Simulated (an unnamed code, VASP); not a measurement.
# CsPbBr3: VASP beside the unnamed code, part 2 of 2

Aim: how closely do two programs agree when they are given the same cell, functional and k mesh? The cell is taken from a series of runs on this material, whose earlier steps may have relaxed, scaled, displaced or heated it; both programs get it as it stands.

VASP 6.6.1 and the unnamed code.

So far. Step 2 (VASP: G0W0 gap, HSE06 form with 75 % exact exchange …): The k-mesh is coarse for exact exchange; levels may shift by about 0.1 eV on a finer one. The PAW data sets were made with PBE, which is usual practice but a small mismatch for other functionals.

## 3. The unnamed code: G0W0 gap, HSE06 form with 75 % exact exchange, screening 0.2078 1/A

Level of this step: the unnamed code beside VASP: G0W0 on Kohn-Sham DFT, plane waves, HSE06 form with 75 % exact exchange, screening 0.2078 1/A (unnamed code).

The unnamed code runs on its PAW soft_1 files.

The same cell, functional and mesh now go to the unnamed code, which takes its cutoff from its data sets.

input.yaml

```yaml
crystal:
  lattice:
    - [5.94863082, 0.0, 0.0]
    - [0.0, 5.94863082, 0.0]
    - [0.0, 0.0, 5.94863082]
  atoms:
    - { symbol: Cs, position: [0.0, 0.0, 0.0] }
    - { symbol: Pb, position: [0.5, 0.5, 0.5] }
    - { symbol: Br, position: [0.5, 0.5, 0.0] }
    - { symbol: Br, position: [0.5, 0.0, 0.5] }
    - { symbol: Br, position: [0.0, 0.5, 0.5] }
kpoints:
  mp_grid: { grid: [2, 2, 2] }
hamiltonian:
  xc:
    exchange: pbe
    correlation: pbe
    exx: { coeff: 0.75, omega: 0.2078 }
  pseudopotentials: { kind: paw, paw: { folder: soft_1 } }
scf:
  occupations: { method: fixed }
gw:
  n_empty_bands: 878
  ecut_chi: 150.0
  qp_bands: [v2, c2]
  qp_kpoints: band_edges
  screening: { model: contour_deformation }
```

On the command line:

```console
dft run input.yaml --threads 3 --pin off --max-ram 92160MiB --backend cuda --events-out ev --progress --plain --runs-dir out --devices 1 --max-vram 13GiB
```

Numbers of over 12 decimals in the logs are rounded to 6 here.

The log of the run:

```text
exact exchange: scf.exx.singularity resolves to wigner_seitz, which cuts the screened interaction at the faces of the exchange supercell's Wigner-Seitz cell, so that each pair interacts once, at the shortest of its separations (the periodic images that this leaves out come, for a point-like exchange hole, to about 0.003 eV on a filled level). The cut falls within the interaction's reach, and what an exchange supercel [...]
GPUs: using 1 of 1 available (devices: 1).
Engine: dft, x86_64-unknown-linux-gnu
Pseudopotentials: kind: paw
Pseudopotential: Cs, paw, valence charge 9, recommended cutoff 420 eV (normal), soft_1/Cs.paw
Pseudopotential: Pb, paw, valence charge 14, recommended cutoff 420 eV (normal), soft_1/Pb.paw
Pseudopotential: Br, paw, valence charge 7, recommended cutoff 420 eV (normal), soft_1/Br.paw
Functional definition: unnamed
  parameter a_1 = 0.75
  parameter omega_1 = 0.2078/angstrom
  exchange = pbe_x + (-a_1)*pbe_x_sr(omega_1) + a_1*exact_x_sr(omega_1)
  correlation = pbe_c
davidson cushion auto → on  (no smearing: the cushion is to keep the highest requested band from converging to the state above it; pin scf.eigensolver.cushion to override)
concurrent solve slots: 2 of 3 are kept, ahead of what memory takes: no pass of the eigensolver takes more rounds on 2
device memory: the entry about to start is reckoned to put 1.3 GiB on a device that reports 65.2 GiB free (of which the cap on the GPU budget leaves the run 13.0 GiB)
GPU FFT provider: cuFFT
GPU libraries: cuBLAS 13.8.2, cuFFT 12.4.0, cuSOLVER 12.3.4
Crystal: 5 atoms, lattice volume = 210.499 Å³
Basis set: ecut = 420 eV, 4067 PW (Γ)
Bands: 27, of which v1, the nominal top of the filled ones, is band 22 counted from 1 (21 counted from 0)
Symmetry: 48 space group operations
Space group: Pm-3m (ITA 221), of the structure as read, at distance tolerance 5.9e-5 Å
k-points: 4 of 8
Non-local potential: Cs, projectors of the file, l = 0: 3, l = 1: 2, l = 2: 2, l = 3: 2
Non-local potential: Pb, projectors of the file, l = 0: 2, l = 1: 2, l = 2: 2, l = 3: 1
Non-local potential: Br, projectors of the file, l = 0: 2, l = 1: 2, l = 2: 2
PAW form: soft (Blöchl's): semilocal exchange-correlation on the pseudo side does not see the compensation charge
PAW frozen core: Cs, regenerated for the run's functional, and the local potential with it (the file was generated under x = pbe(κ = 0.804, μ = 0.219515), c = pbe(β = 0.066725))
PAW frozen core: Pb, regenerated for the run's functional, and the local potential with it (the file was generated under x = pbe(κ = 0.804, μ = 0.219515), c = pbe(β = 0.066725))
PAW frozen core: Br, regenerated for the run's functional, and the local potential with it (the file was generated under x = pbe(κ = 0.804, μ = 0.219515), c = pbe(β = 0.066725))
PAW one-centre angular grid: Cs, 194 points (default); XC on 96 Gauss nodes
PAW one-centre angular grid: Pb, 590 points (default); XC on 64 Gauss nodes
PAW one-centre angular grid: Br, 110 points (default); XC on 64 Gauss nodes
Initial density: superposition of atomic densities (chi_scale 0.1, normalization cell, long waves kept (reshape's long-wave potential 0.01 eV rms))
Initial wavefunctions: pseudopotential atomic-orbital guess
GPU buffer pool allocated for 64000 grid points (all kernels)
GPU transforms: local potential and band sums: pruned to the plane-wave sphere, on 40×40×40
Functional: x = pbe(κ = 0.804, μ = 0.219515), c = pbe(β = 0.066725), warm-up for x = pbe(κ = 0.804, μ = 0.219515) + 0.75 (exact − pbe) at short range (hse, ω = 0.2078 Å⁻¹), c = pbe(β = 0.066725)
SCF iter   1: F=—  HF=-25936.161785 eV  |F-HF|=—  |Δ(HF+E_count)|=         —  Δρ=1.87e-2  dr2=1.96e0  ethr=1.00e-1  ⟨swp⟩=5.8  Hψ=311  notcnv=0
preconditioner: auto → none  [insulator: Δε(μ)=1.558 eV  Ē_g=12.495 eV  n_scr=26 (ndim 8)  ℏωp=16.6 eV  f_vac=0.013]
iter 2 solved again at ethr=4.00e-4 eV; its pass at ethr=4.45e-3 eV (dr2=1.76e-1 eV) is discarded
[...]
preconditioner: auto → none  [insulator: Δε(μ)=3.862 eV  Ē_g=11.974 eV  n_scr=26 (ndim 8)  ℏωp=13.1 eV  f_vac=0.059]
SCF iter   2: F=—  HF=-25978.465000 eV  |F-HF|=—  |Δ(HF+E_count)|=   6.87e-2  Δρ=3.29e-3  dr2=4.85e-2  ethr=5.99e-7  ⟨swp⟩=6.2  Hψ=492  notcnv=0
SCF iter   3: F=—  HF=-25978.612091 eV  |F-HF|=—  |Δ(HF+E_count)|=   1.47e-1  Δρ=2.36e-3  dr2=1.63e-2  ethr=5.99e-7  ⟨swp⟩=7.0  Hψ=531  notcnv=0  defer=2
SCF iter   4: F=—  HF=-25978.605517 eV  |F-HF|=—  |Δ(HF+E_count)|=   6.57e-3  Δρ=2.25e-4  dr2=2.03e-3  ethr=5.99e-7  ⟨swp⟩=4.8  Hψ=417  notcnv=0
SCF iter   5: F=—  HF=-25978.613652 eV  |F-HF|=—  |Δ(HF+E_count)|=   8.13e-3  Δρ=4.44e-4  dr2=7.37e-4  ethr=2.59e-7  ⟨swp⟩=5.8  Hψ=453  notcnv=0
SCF iter   6: F=-25978.613357 eV  HF=-25978.613360 eV  |F-HF|=3.88e-6  |Δ(HF+E_count)|=   2.91e-4  Δρ=4.17e-5  dr2=1.35e-4  ethr=2.59e-7  ⟨swp⟩=4.0  Hψ=346  notcnv=0
SCF 2 stopped early in 6 iterations: F = -25978.613357 eV  dr2 = 1.35e-4
  greatest PAW one-centre occupation: 0.984 electrons in one spin orbital (limit 2), on the Pb atom at site 1 (counted from 0), in its partial waves of l = 2
hybrid outer 1: dexx = +2.057e-1 eV, tail = 2.08e-3 eV
GPU FFT provider: cuFFT
GPU libraries: cuBLAS 13.8.2, cuFFT 12.4.0, cuSOLVER 12.3.4
GPU buffer pool allocated for 64000 grid points (all kernels)
[...]
SCF iter   5: F=-25978.619104 eV  HF=-25978.619104 eV  |F-HF|=8.26e-10  |Δ(HF+E_count)|=   4.90e-8  Δρ=3.06e-6  dr2=2.12e-8  ethr=2.86e-10  ⟨swp⟩=3.2  Hψ=298  notcnv=0
SCF 3 converged in 5 iterations: F = -25978.619104 eV  dr2 = 2.12e-8
hybrid outer 2: dexx = +7.275e-5 eV, tail = 3.98e-6 eV, Δε = 2.63e-2 eV (about 1.36e-3 eV left of the loop's levels)
GPU FFT provider: cuFFT
GPU libraries: cuBLAS 13.8.2, cuFFT 12.4.0, cuSOLVER 12.3.4
GPU buffer pool allocated for 64000 grid points (all kernels)
GPU transforms: local potential and band sums: pruned to the plane-wave sphere, on 40×40×40
Exchange kernel: α = 0.7500, screened, ω = 0.2078 Å⁻¹, Wigner–Seitz truncation, v(0) = 977.0677 eV·Å³, q-mesh 2×2×2, nearest image of the exchange supercell L = 11.90 Å, pair-density grid 30×30×30, without the augmentation charges, whose exchange is taken in its separable form by FFT convolution over the k-point mesh (sized by the pseudopotential files, 40×40×40 at the most), smooth part of the exact exchange by density-matrix convolution in up to 1.67 GiB of GPU memory as planned if the GPU has room (build and FFT work areas not counted)
Frozen-core exchange: fock
SCF iter   1: F=—  HF=-25978.619129 eV  |F-HF|=—  |Δ(HF+E_count)|=         —  Δρ=1.33e-5  dr2=1.83e-7  ethr=4.53e-8  ⟨swp⟩=3.8  Hψ=263  notcnv=0
preconditioner: auto → none  [insulator: Δε(μ)=3.988 eV  Ē_g=12.020 eV  n_scr=26 (ndim 8)  ℏωp=13.1 eV  f_vac=0.079]
iter 2 solved again at ethr=2.84e-11 eV; its pass at ethr=3.75e-10 eV (dr2=1.25e-8 eV) is discarded
SCF iter   2: F=-25978.619129 eV  HF=-25978.619130 eV  |F-HF|=5.86e-9  |Δ(HF+E_count)|=   1.02e-8  Δρ=4.36e-6  dr2=2.89e-8  ethr=2.84e-11  ⟨swp⟩=2.5  Hψ=607  notcnv=0
SCF 4 converged in 2 iterations: F = -25978.619129 eV  dr2 = 2.89e-8
hybrid outer 3: dexx = +1.407e-7 eV, tail = 6.94e-8 eV, Δε = 2.57e-4 eV (about 3.93e-5 eV left of the loop's levels)
device memory: the entry about to start is reckoned to put 5.5 GiB on a device that reports 63.4 GiB free (of which the cap on the GPU budget leaves the run 13.0 GiB)
NSCF: frozen V_eff on 4 k-points
Exchange-term sweep: 0 of 4 (spin, k) points
Exchange-term sweep: 1 of 4 (spin, k) points
Exchange-term sweep: 2 of 4 (spin, k) points
Exchange-term sweep: 3 of 4 (spin, k) points
Exchange-term sweep: 4 of 4 (spin, k) points
G₀W₀ screening: q 1/4
[... further progress lines ...]
hybrid SCF converged: 3 outer / 13 inner (+5 warm-up), last move |dexx| = 1.41e-7 eV, tail = 6.94e-8 eV
Stability not checked: this state was not tested for a lower state beside it, because the functional holds exact exchange (a hybrid, or Hartree-Fock), whose exchange loop this test does not read (fock_operator; see scf.lower_state_search)
Free energy (F): -25978.619130 eV
Frozen-core exchange: fock
Harris-Foulkes:  -25978.619130 eV  (|F-HF|=5.86e-9)
Internal energy: -25978.619130 eV  (E = F + TS)
E sigma→0 (E₀):  -25978.619130 eV
Fermi energy:    1.823748 eV
--- Per-component energies (eV) ---
  E_band       = -435.312342
  E_kinetic    = 828.775928
  E_local      = -2593.503033  (includes V_loc(G=0)·N_el)
  E_nonlocal   = 480.961710
  E_hartree    = 964.420171
  E_xc         = -379.855652
  E_vxc        = -244.632870  (∫ρ·V_xc dr)
  E_exx        = -263.112872  (= α·E_x^exact, valence–valence)
  E_paw        = -22770.717531  (= ΣΔE_a)
  E_vpaw       = -309.529339  (= ΣTr[D̂ρ^β])
  E_aug_tail   = -0.000017  (compensation charges beyond the density's cutoff)
  E_ewald      = -2242.703825
  E_core_change = -2.884008  (= ΣΔE_core)
  E_smearing   = -0.000000  (= −TS)
  E_closure    = -0.000000  (closes the sum)
  Σ components = -25978.619130   (vs F -25978.619130, Δ=0.00e0)
--- Band table (eV) ---
  k-point 0: bands = [... 18 lower, -1.2013, -1.0315, -1.0315, -1.0315, 7.3957, 8.5648]
  k-point 1: bands = [... 18 lower, -1.3028, -1.1525, -1.1525, -0.0716, 6.9267, 8.9235]
  k-point 2: bands = [... 18 lower, -1.4251, -1.3102, -0.6500, 0.9191, 6.3888, 6.3888]
  k-point 3: bands = [... 18 lower, -0.6413, -0.6413, -0.6413, 1.8237, 5.8115, 5.8115]
  guard bands above this table: 3 of the run's 27 bands. The solve was not asked for them (output.publish_guard_bands: true or output.eigenvalues: true publishes all)
--- G₀W₀: contour deformation, 6 samples at zero and on the imaginary axis and 1 off it, 8 q-points, 878 empty bands' worth ---
  eigenvalues of the whole cell's RPA ε∞ on this k-mesh (on a slab, of 1 + 4πα/V) = 3.4335, 3.4335, 3.4335; static W/v taken at q = 0 is 0.291245
  bands read: the sum over 900 bands ends inside a degenerate multiplet in 1 slot, whose members it reads at an even weight; the widest, k=0: bands 900 to 902 (counted from 1) at 1/3 each
  gw.qp_kpoints: band_edges: 4 of 4 stored k-points solved, in 1 pass; an edge of the gap read off the rows below is read off those points alone
    ik  band        ε_KS         Σx   Σc(E_QP)       V_xc       Z   E_QP_lin       E_QP  E_QP is
     0    21     -1.0315   -19.3037     1.6854   -18.1078  0.8194    -0.5446    -0.5420  root
     0    22     -1.0315   -19.3037     1.6854   -18.1078  0.8194    -0.5446    -0.5420  root
     0    23      7.3957    -3.2377    -2.9274    -5.9949  0.8670     7.2258     7.2255  root
     0    24      8.5648    -2.8329    -2.8569    -5.5800  0.8674     8.4552     8.4551  root
     1    21     -1.1525   -19.0784     1.7089   -17.8518  0.8189    -0.6728    -0.6702  root
     1    22     -0.0716   -19.7985     1.1757   -18.8803  0.8274     0.1853     0.1859  root
     1    23      6.9267    -8.0873    -3.3024   -11.3980  0.8418     6.9350     6.9350  root
     1    24      8.9235    -3.8219    -2.9766    -6.6550  0.8627     8.7801     8.7799  root
     2    21     -0.6500   -19.5260     1.6665   -18.3302  0.8211    -0.1816    -0.1793  root
     2    22      0.9191   -19.7246     0.8765   -18.9350  0.8331     1.0059     1.0060  root
     2    23      6.3888    -7.5911    -3.2291   -10.8430  0.8452     6.4116     6.4116  root
     2    24      6.3888    -7.5911    -3.2291   -10.8430  0.8452     6.4116     6.4116  root
     3    21     -0.6413   -19.5503     1.6676   -18.3546  0.8211    -0.1718    -0.1694  root
     3    22      1.8237   -19.7687     0.6444   -19.0799  0.8371     1.7793     1.7793  root
     3    23      5.8115    -6.9613    -3.1617   -10.1511  0.8488     5.8396     5.8396  root
     3    24      5.8115    -6.9613    -3.1617   -10.1511  0.8488     5.8396     5.8396  root
```

Wall time 52 s (1 × NVIDIA H100 80GB HBM3 (shared by up to 6 runs) with 3 threads of AMD EPYC 7R13 (Zen 3), shared host); peak memory 2.1 GiB.

In the SCF lines HF is the Harris–Foulkes energy and dr2 the Hartree energy of the density residual, in eV; the loop may stop once dr2 is under the threshold and the program's other checks hold. Hψ counts applications of the Hamiltonian.

## 4. Comparison

Known differences besides the potentials themselves: exact exchange at q = 0 is treated differently, which shows on coarse meshes; VASP keeps PBE cores, the unnamed code makes them for the functional; fixed occupations in the unnamed code, narrow Gaussian smearing in VASP; the data sets hold 44 valence electrons in the unnamed code (on its PAW soft_1 files) and 46 in VASP; the cutoff is 420 eV in the unnamed code and 300 eV in VASP; the unnamed code integrates over frequency by contour deformation, VASP on a grid of NOMEGA points; the unnamed code's G0W0 levels solve the quasiparticle equation, VASP's are linearised. Total energies have different zeros and are not compared.

Compared:

```
                   quantity  unnamed  VASP  difference
  G0W0 gap on the mesh (eV)    4.06  3.76       +0.30
Kohn-Sham gap under it (eV)    3.99  2.41       +1.58
```

VASP's log warns that its frequency grid doesn't suit quasiparticle energies on this mesh.

## 5. Summary of results

| Item | Value |
| --- | --- |
| difference in G0W0 gap on the mesh (G0W0 gap, HSE06 form with 75 % exact exchange, screening 0.2078 1/A) | 0.30 eV |

What this shows: The difference in G0W0 gap on the mesh is 0.30 eV (G0W0 gap, HSE06 form with 75 % exact exchange, screening 0.2078 1/A). The data sets hold unlike numbers of valence electrons (44 in the unnamed code and 46 in VASP), so part of the differences may come from the potentials. What causes the difference of the G0W0 gap, HSE06 form with 75 % exact exchange, screening 0.2078 1/A pair stays open here. How closely two codes agree says nothing of how well the functional describes the real material.

## Correction: the share of exact exchange, and the frequency grid

The main run discussed here is from an earlier part, so its input isn't shown above.

The two programs did not start from the same functional. The comparison was meant to have 75 % exact exchange, as the headings say and as the unnamed code was given, but the INCAR of VASP's G0W0 run has AEXX = 0.25. That is a valid input, so VASP had no reason to object, and the first comparison says nothing about the programs. The ground state, the empty bands and the GW step all have to be run again with the right share.

The frequency grid needs mending too. The log has this warning:

```text
 -----------------------------------------------------------------------------
|                                                                             |
|           W    W    AA    RRRRR   N    N  II  N    N   GGGG   !!!           |
|           W    W   A  A   R    R  NN   N  II  NN   N  G    G  !!!           |
|           W    W  A    A  R    R  N N  N  II  N N  N  G       !!!           |
|           W WW W  AAAAAA  RRRRR   N  N N  II  N  N N  G  GGG   !            |
|           WW  WW  A    A  R   R   N   NN  II  N   NN  G    G                |
|           W    W  A    A  R    R  N    N  II  N    N   GGGG   !!!           |
|                                                                             |
|     Automatic setting of frequency mesh for GW failed. Frequency mesh       |
|     properly not suitable for determining QP energies. Consider             |
|     increasing number of kpoints.                                           |
|                                                                             |
 -----------------------------------------------------------------------------
```

With NOMEGA = 64 and the range left to VASP, the grid reaches 324 eV, and near 10 eV its points lie 1.52 eV apart. Its first step, 1.59 eV, is too large beside a starting gap of 2.41 eV. The warning suggests more k points, but the grid itself can be refined on the same mesh. Unless CSHIFT is set, fewer frequencies also mean a wider broadening of the response, and a wide broadening shifts the quasiparticle levels.

The cure is more frequencies, with the end of the grid's dense part (OMEGAMAX) set by hand. CSHIFT is fixed as well, or the broadening would change with every grid. After a fresh ground state and empty bands, the GW step runs with these changes:

```diff
-AEXX = 0.25
+AEXX = 0.75
-HFSCREEN = 0.2
+HFSCREEN = 0.2078
-NOMEGA = 64
+NOMEGA = 384
+MAXMEM = 1400
+OMEGAMAX = 30
+CSHIFT = 0.2
```

MAXMEM only caps each rank's memory. Started by `mpirun -np 17 vasp_std`, it gives these band edges in OUTCAR:

```text
 k-point   4 :       0.5000    0.5000    0.5000
  band No.  KS-energies  QP-energies   sigma(KS)   V_xc(KS)     V^pw_x(r,r')   Z            occupation Imag(sigma)
    ...
     23      -0.9512      -1.0605     -15.1761     -15.0455     -15.8667       0.8369       2.0000       0.0149
     24       3.1073       3.0524      -8.1541      -8.0892      -5.0242       0.8447       0.0000      -0.0298
```

One finer run alone wouldn't show convergence, so it is part of a series:

| run | NOMEGA | OMEGAMAX (eV) | CSHIFT (eV) | spacing near 10 eV (eV) | grid warning | gap (eV) |
| --- | --- | --- | --- | --- | --- | --- |
| first run | 64 | default | default | 1.52 | yes | 3.764 |
| with AEXX mended | 64 | default | default | 1.72 | no | 4.488 |
| test | 192 | 30 | 0.4 | 0.31 | no | 4.121 |
| test | 192 | 30 | 0.2 | 0.31 | no | 4.116 |
| rerun | 384 | 30 | 0.2 | 0.15 | no | 4.113 |

Doubling the grid from 192 to 384 points moves the gap by 3 meV, and the warning is gone. Halving the broadening from 0.4 to 0.2 eV moves it by 5 meV. The rerun is thus converged in the frequency integration to about 0.02 eV. The first run was on 1 × NVIDIA H100 80GB HBM3 (shared with other runs) with 1 MPI rank × 3 threads of AMD EPYC 7R13 (Zen 3), shared host. The new runs used another build of VASP 6.6.1, on 17 MPI ranks of AMD EPYC (Zen 5) in a virtual machine, shared host.

The quasiparticle gap on this mesh is 4.11 eV, not 3.76 eV: the first set-up put it 0.35 eV (8 %) too low. Convergence in the bands, the response cutoff and the k mesh is a separate matter, which this test doesn't settle.

Beside the unnamed code, whose run is unchanged:

| quantity (eV) | unnamed code | VASP, first | VASP, rerun | difference, first | difference, rerun |
| --- | --- | --- | --- | --- | --- |
| G0W0 gap | 4.06 | 3.76 | 4.11 | +0.30 | -0.05 |
| starting gap | 3.99 | 2.41 | 4.06 | +1.58 | -0.07 |

The two programs' G0W0 gaps were 0.30 eV apart, and now are 0.05 eV apart. Most of the first difference came from VASP's set-up.

[Lines on the potential files, build, host, timing and source positions are cut from VASP's logs without a mark.]

[Logs are printed without paths, hosts, clocks, repeated set-up lines and the standing remarks that a program may print on its own settings, such as how far it seeks lower states.]

[Hosts, paths, dates, database ids (printed as entryN), source tags and the programs' standing remarks are cut or masked in the printed files.]

[VASP runs that did not converge can be left out without a line of their own.]
